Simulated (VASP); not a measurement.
Wanted: the native input for a VASP 6.6.1 run.

- Task: relaxation of cell and atoms
- Functional: PBE
- Potentials or basis: VASP PAW PBE potentials, release 64 (Sn_d, O)
- Cutoff: 600 eV
- k mesh: 4 × 4 × 4
- Occupations: gaussian, width 0.1 eV
- Spin: no spin polarisation
- Dipole correction: no
- Further INCAR settings: ALGO = Normal; EDIFF = 1e-06; IBRION = 2; EDIFFG = -0.04; NSW = 90; ISIF = 3

The structure of Sn3O lies in POSCAR:

```
Sn3O
1.0
    0.0000000000      3.6439372876      3.6439372876
    3.6439372876      0.0000000000      3.6439372876
    3.6439372876      3.6439372876      0.0000000000
Sn O
3 1
Direct
    0.5000000000      0.5000000000      0.5000000000
    0.2500000000      0.2500000000      0.2500000000
    0.7500000000      0.7500000000      0.7500000000
    0.0000000000      0.0000000000      0.0000000000
```

The cell was built by a generator and needn't be a form met in nature.

These files were run (other wordings do the same):

INCAR

```
PREC = Accurate
ENCUT = 600
EDIFF = 1E-6
ISMEAR = 0
SIGMA = 0.1
LREAL = F
LASPH = T
NELM = 100
ALGO = Normal
ISIF = 3
LWAVE = F
LCHARG = F
GGA = PE
IBRION = 2
NSW = 90
EDIFFG = -0.04
```

KPOINTS

```
regular mesh
0
Gamma
  4 4 4
```

Potentials or basis: VASP PAW PBE potentials, release 64 (Sn_d, O).

Launch:

```bash
$ cat potpaw_PBE.64/Sn_d/POTCAR potpaw_PBE.64/O/POTCAR > POTCAR
$ mpirun -np 1 vasp_std > vasp.out
```

Results of the run:

| Property | Result |
| --- | --- |
| Relaxed volume | 21.45 Å³/atom |
| Relaxed cell | a = 4.951 Å, b = 4.951 Å, c = 4.951 Å, α = 60.00°, β = 60.00°, γ = 60.00° |
| Space group after relaxing (to 0.05 Å) | Fm-3m (No. 225) |
| Energy gained by relaxing | 55.3 meV/atom |
| Ionic steps | 3 |
| Pressure after relaxing | 0.0 GPa |

Caveat: the k mesh is coarse (spacing up to 0.37 Å⁻¹), so the values aren't converged.

It took 50 s on 1 thread of Intel(R) Xeon(R) 6975P-C (Granite Rapids) (shared host), peak memory 0.27 GiB.

Follow-up:

The output of the VASP run above holds a warning:

```
Your highest band is occupied at some k-points! Unless you are
performing a calculation for an insulator or semiconductor, without
unoccupied bands, you have included TOO FEW BANDS!! Please increase
the parameter NBANDS in file INCAR to ensure that the highest band
is unoccupied at all k-points. It is always recommended to include
a few unoccupied bands to accelerate the convergence of
molecular-dynamics runs (even for insulators or semiconductors),
since the presence of unoccupied bands improves wavefunction
prediction and helps to suppress 'band-crossings'.
```

With 28 bands the highest one wasn't always empty. A run without an empty band can't tell whether further states should be occupied, and if they should, its results are off.

The run was repeated with this line in the INCAR, and nothing else changed:

```
NBANDS = 40
```

The warning no longer appears.

|  | first run | second run |
| --- | --- | --- |
| relaxed volume per atom (Å³) | 21.45 | 21.45 |
| relaxed length of the first cell vector (Å) | 4.951 | 4.951 |

Here the values hardly move, which could only be known by checking.

Both runs used VASP 6.6.1, the later one in a build with local bug fixes. The second took 128 s on one core of an Intel Xeon Platinum 8259CL, on a shared host.
